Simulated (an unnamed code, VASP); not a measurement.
**SnO2 in two plane-wave programs**

Aim: how closely do two programs agree when they are given the same cell, functional and k mesh? The cell is taken from a series of runs on this material, whose earlier steps may have relaxed, scaled, displaced or heated it; both programs get it as it stands.

Program: the unnamed code. Level of theory: plane waves, with VASP 6.6.1 beside it; PBE. Results are calculated unless marked as measured.

## Step 1: The starting structure

The cell holds 3 atoms: 1 Sn and 2 O. Its edges and angles: a = 3.260 Å, b = 3.260 Å, c = 28.308 Å, α = 90.0°, β = 90.0°, γ = 120.0°. Vacuum lies along c.

## Step 2: unnamed code: zone-centre phonons, PBE, pair 1

The unnamed code runs on its PAW soft_1 files.

Second derivatives magnify differences that forces hide, and they need a tight electronic threshold.

input.yaml

```yaml
crystal:
  lattice:
    - [3.2595497814, 0.0, 0.0]
    - [-1.6297748907, 2.8228529156, 0.0]
    - [0.0, 0.0, 28.308]
  atoms:
    - { symbol: Sn, position: [0.0, 0.0, 0.3532570298] }
    - { symbol: O, position: [0.3333333333, 0.6666666667, 0.3884749451] }
    - { symbol: O, position: [0.6666666667, 0.3333333333, 0.3180391145] }
  periodic: [true, true, false]
kpoints:
  mp_grid: { grid: [9, 9, 1] }
hamiltonian:
  xc: pbe
  pseudopotentials: { kind: paw, paw: { folder: soft_1 } }
scf:
  occupations: { method: fixed }
output:
  eigenvalues: true
phonons:
  method: dfpt
```

Started as:

```
$ dft run input.yaml --threads 4 --pin off --max-ram 16384MiB --backend cpu --events-out ev --progress --plain --runs-dir out
```

Numbers of over 12 decimals in the logs are rounded to 6 here.

Log:

```text
Warning: crystal.symmetry: narrowed to the stabiliser of the run's FFT grids — unitary ops 12 → 6. A phonons.method: dfpt run fills in the rows of the dynamical matrix that it does not solve by its symmetry operations, which is exact only for operations that map its FFT grids onto themselves: filled in by any other, the frequencies could depend on the order in which like atoms are typed, or, by more than the grids' own error, on where the crystal sits among the grids' points. Excluded: 6 operations. The run can therefore solve more perturbations, solve them on more k-points, or both, and cost more. [rest of the remark cut]
Engine: dft, aarch64-unknown-linux-gnu
Pseudopotentials: kind: paw
Pseudopotential: Sn, paw, valence charge 14, recommended cutoff 420 eV (normal), soft_1/Sn.paw
Pseudopotential: O, paw, valence charge 6, recommended cutoff 420 eV (normal), soft_1/O.paw
Functional definition: PBE
  parameter kappa = 0.804
  parameter beta = 0.066725
  exchange = pbe_x(kappa = kappa, mu = beta*pi^2/3)
  correlation = pbe_c(beta = beta)
Crystal: 3 atoms, lattice volume = 260.468 Å³
Basis set: ecut = 420 eV, 5219 PW (Γ), exchange–correlation on 48×48×384 points (8 copies of the dense FFT grid, shifted against one another)
Bands: 17, of which v1, the nominal top of the filled ones, is band 13 counted from 1 (12 counted from 0)
Symmetry: 12 space group operations
k-points: 25 of 81 (irreducible under 2 space group operations, time reversal used)
Non-local potential: Sn, projectors of the file, l = 0: 2, l = 1: 2, l = 2: 2, l = 3: 1
Non-local potential: O, projectors of the file, l = 0: 2, l = 1: 2, l = 2: 1
PAW form: soft (Blöchl's): semilocal exchange-correlation on the pseudo side does not see the compensation charge
PAW one-centre angular grid: Sn, 590 points (default); XC on 64 Gauss nodes
PAW one-centre angular grid: O, 110 points (default); XC on 64 Gauss nodes
Initial density: superposition of atomic densities (neutral atoms: chi_scale 0, normalization atom)
Initial wavefunctions: pseudopotential atomic-orbital guess
Functional: x = pbe(κ = 0.804, μ = 0.219515), c = pbe(β = 0.066725)
SCF iter   1: F=—  HF=-7161.581688 eV  |F-HF|=—  |Δ(HF+E_count)|=         —  Δρ=6.20e-2  dr2=1.07e1  ethr=3.10e-3  ⟨swp⟩=7.2  Hψ=2522  notcnv=0  defer=42
preconditioner: auto → none  [insulator: Δε(μ)=4.223 eV  Ē_g=19.129 eV  n_scr=16 (ndim 8)  ℏωp=11.7 eV  f_vac=0.806  ε∞_Penn≈1.4]
SCF iter   2: F=—  HF=-7159.550791 eV  |F-HF|=—  |Δ(HF+E_count)|=    2.03e0  Δρ=4.58e-2  dr2=3.42e0  ethr=3.10e-3  ⟨swp⟩=5.5  Hψ=1625  notcnv=0  defer=50
SCF iter   3: F=—  HF=-7158.616535 eV  |F-HF|=—  |Δ(HF+E_count)|=   9.34e-1  Δρ=9.72e-3  dr2=1.19e-1  ethr=3.10e-3  ⟨swp⟩=4.8  Hψ=1333  notcnv=0  defer=43
SCF iter   4: F=—  HF=-7158.605965 eV  |F-HF|=—  |Δ(HF+E_count)|=   1.06e-2  Δρ=1.03e-3  dr2=2.16e-3  ethr=4.57e-4  ⟨swp⟩=3.6  Hψ=939  notcnv=0  defer=50
SCF iter   5: F=—  HF=-7158.605029 eV  |F-HF|=—  |Δ(HF+E_count)|=   9.35e-4  Δρ=3.33e-4  dr2=1.44e-4  ethr=8.29e-6  ⟨swp⟩=4.0  Hψ=1091  notcnv=0  defer=50
SCF iter   6: F=—  HF=-7158.605004 eV  |F-HF|=—  |Δ(HF+E_count)|=   2.50e-5  Δρ=1.28e-4  dr2=2.65e-5  ethr=5.56e-7  ⟨swp⟩=3.2  Hψ=995  notcnv=0  defer=50
SCF iter   7: F=—  HF=-7158.605001 eV  |F-HF|=—  |Δ(HF+E_count)|=   3.02e-6  Δρ=2.61e-5  dr2=1.22e-6  ethr=1.02e-7  ⟨swp⟩=3.2  Hψ=815  notcnv=0  defer=50
SCF iter   8: F=—  HF=-7158.605002 eV  |F-HF|=—  |Δ(HF+E_count)|=   8.97e-7  Δρ=2.97e-6  dr2=1.57e-8  ethr=4.69e-9  ⟨swp⟩=2.9  Hψ=905  notcnv=0  defer=50
SCF iter   9: F=—  HF=-7158.605002 eV  |F-HF|=—  |Δ(HF+E_count)|=   5.93e-9  Δρ=3.08e-7  dr2=1.23e-10  ethr=6.03e-11  ⟨swp⟩=4.0  Hψ=1099  notcnv=0  defer=50
SCF iter  10: F=-7158.605002 eV  HF=-7158.605002 eV  |F-HF|=2.73e-12  |Δ(HF+E_count)|=  1.10e-10  Δρ=4.22e-8  dr2=3.32e-12  ethr=1.00e-12  ⟨swp⟩=23.9  Hψ=5070  notcnv=0
SCF 1 converged in 10 iterations: F = -7158.605002 eV  dr2 = 3.32e-12
  greatest PAW one-centre occupation: 0.996 electrons in one spin orbital (limit 2), on the Sn atom at site 0 (counted from 0), in its partial waves of l = 2
DFPT response loops at Γ: preconditioner auto → none (the input reference at scf.mixing.eps_inf says where Resta's filter doesn't serve); β = 0.50; Broyden in place of MSR1
SCF converged after 10 iterations
Free energy (F): -7158.605002 eV
Harris-Foulkes:  -7158.605002 eV  (|F-HF|=2.73e-12)
Internal energy: -7158.605002 eV  (E = F + TS)
E sigma→0 (E₀):  -7158.605002 eV
Fermi energy:    -8.228508 eV
--- Per-component energies (eV) ---
  E_band       = -501.740284
  E_kinetic    = 504.699614
  E_local      = -42245.448885  (includes V_loc(G=0)·N_el)
  E_nonlocal   = 249.539925
  E_hartree    = 20832.638727
  E_xc         = -267.387045
  E_vxc        = -261.103647  (∫ρ·V_xc dr)
  E_paw        = -4698.191501  (= ΣΔE_a)
  E_vpaw       = -414.706511  (= ΣTr[D̂ρ^β])
  E_aug_tail   = 0.001800  (compensation charges beyond the density's cutoff)
  E_ewald      = 18465.542362
  E_smearing   = -0.000000  (= −TS)
  E_closure    = 0.000000  (closes the sum)
  Σ components = -7158.605002   (vs F -7158.605002, Δ=0.00e0)
--- Band table (eV; the first three rows and the last of 25) ---
  k-point 0: bands = [... 9 lower, -9.4179, -9.0153, -9.0153, -8.7822, -5.7849, -2.5786, -0.2285, -0.2033]
  k-point 1: bands = [... 9 lower, -9.7414, -9.2694, -8.8585, -8.5221, -5.2089, -2.1886, -0.0576, 0.0387]
  k-point 2: bands = [... 9 lower, -10.2870, -9.4362, -8.7160, -8.3859, -4.1028, -1.4506, 0.3237, 0.7592]
  k-point 24: bands = [... 9 lower, -11.0647, -9.8242, -8.7363, -8.2285, -2.7574, 0.1227, 0.7053, 2.4542]
--- Phonons (Γ-DFPT): 6 representative perturbations + reference, on 25 of 81 k-points (Σ response iterations 26) ---
  ASR residual: 5.644e-5 → 0.000e0 eV/Å²; symmetrization residual: 2.111e-5 eV/Å²
  The last average, over the group as it would stand without the narrowing to the FFT grids, took up to 6.748e-6 eV/Å² of the zone centre's force constants
  ASR residual per site (eV/Å²): 5.64e-5 4.26e-5 4.07e-5
  Γ frequencies (cm⁻¹): 0.00 0.00 0.00 369.87 369.87 427.39 427.39 465.12 511.01
  non-analytic LO–TO correction: not included (Born effective charges unavailable; polar crystals: no LO–TO splitting at Γ)
```

The job ended after 18 s (4 threads of Arm Neoverse V2, shared host; peak memory 0.81 GiB).

The column dr2 measures how far the density is from self-consistency, as an energy; F and HF (Harris–Foulkes) agree once it is small.

[end of part 1 of 3]

[Lines on the potential files, build, host, timing and source positions are cut from VASP's logs without a mark.]

[Logs are printed without paths, hosts, clocks, repeated set-up lines and the standing remarks that a program may print on its own settings, such as how far it seeks lower states.]

[Hosts, paths, dates, database ids (printed as entryN), source tags and the programs' standing remarks are cut or masked in the printed files.]

[VASP runs that did not converge can be left out without a line of their own.]
